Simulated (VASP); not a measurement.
The system is Si3B.

```xyz
4
Lattice="0.0000 3.0336 3.0336 3.0336 0.0000 3.0336 3.0336 3.0336 0.0000" Properties=species:S:1:pos:R:3 pbc="T T T"
Si    1.5168    1.5168    1.5168
Si    4.5504    4.5504    4.5504
Si    3.0336    3.0336    3.0336
B     0.0000    0.0000    0.0000
```

```yaml
Program: VASP 6.6.1
Task: relaxation of cell and atoms
Functional: PBE
Potentials_or_basis: VASP PAW PBE potentials, release 64 (Si, B)
Cutoff: 600 eV
k_mesh: 6 × 6 × 6
Occupations: gaussian, width 0.1 eV
Spin: no spin polarisation
```

At the start: pressure -9.3 GPa; volume 13.96 Å³/atom.

Task: Where does the relaxation end?

Result: Over 3 steps the energy falls by 42.6 meV/atom and the volume is 12.62 Å³/atom (-9.6 %); space group Fm-3m (No. 225, to 0.05 Å).

Step by step:
```csv
step,energy change (eV),largest force (eV/Å),pressure (GPa),volume (Å³)
1,0.0000,0.0000,-9.30,55.84
2,-0.1639,0.0000,2.25,49.54
3,-0.1704,0.0000,0.03,50.46
```

Final structure:
```
CELL_PARAMETERS angstrom
0.00000 2.93305 2.93305
2.93305 0.00000 2.93305
2.93305 2.93305 0.00000
ATOMIC_POSITIONS crystal
Si 0.25000 0.25000 0.25000
Si 0.75000 0.75000 0.75000
Si 0.50000 0.50000 0.50000
B 0.00000 0.00000 0.00000
```

The PBE cell relaxation behind this (4 atoms in its input) took 18 s on one MPI rank of AMD EPYC 9R45 (Zen 5). The command was `mpirun -np 1 vasp_std > vasp.out`. The host was shared, so the time is rough.

A closer look at the VASP input:

There is a warning in the output of the VASP run above:

```
Your highest band is occupied at some k-points! Unless you are
performing a calculation for an insulator or semiconductor, without
unoccupied bands, you have included TOO FEW BANDS!! Please increase
the parameter NBANDS in file INCAR to ensure that the highest band
is unoccupied at all k-points. It is always recommended to include
a few unoccupied bands to accelerate the convergence of
molecular-dynamics runs (even for insulators or semiconductors),
since the presence of unoccupied bands improves wavefunction
prediction and helps to suppress 'band-crossings'.
```

With 11 bands the highest one wasn't always empty. A run without an empty band can't tell whether further states should be occupied, and if they should, its results are off.

So the calculation was run again with this line in the INCAR, all else as before:

```
NBANDS = 17
```

The warning no longer appears.

|  | first run | second run |
| --- | --- | --- |
| relaxed volume per atom (Å³) | 12.62 | 12.62 |

Here the values hardly move, which could only be known by checking.

Both runs used VASP 6.6.1, the later one in a build with local bug fixes. The second took 24 s on one core of an Intel Xeon 6975P-C, on a shared host.
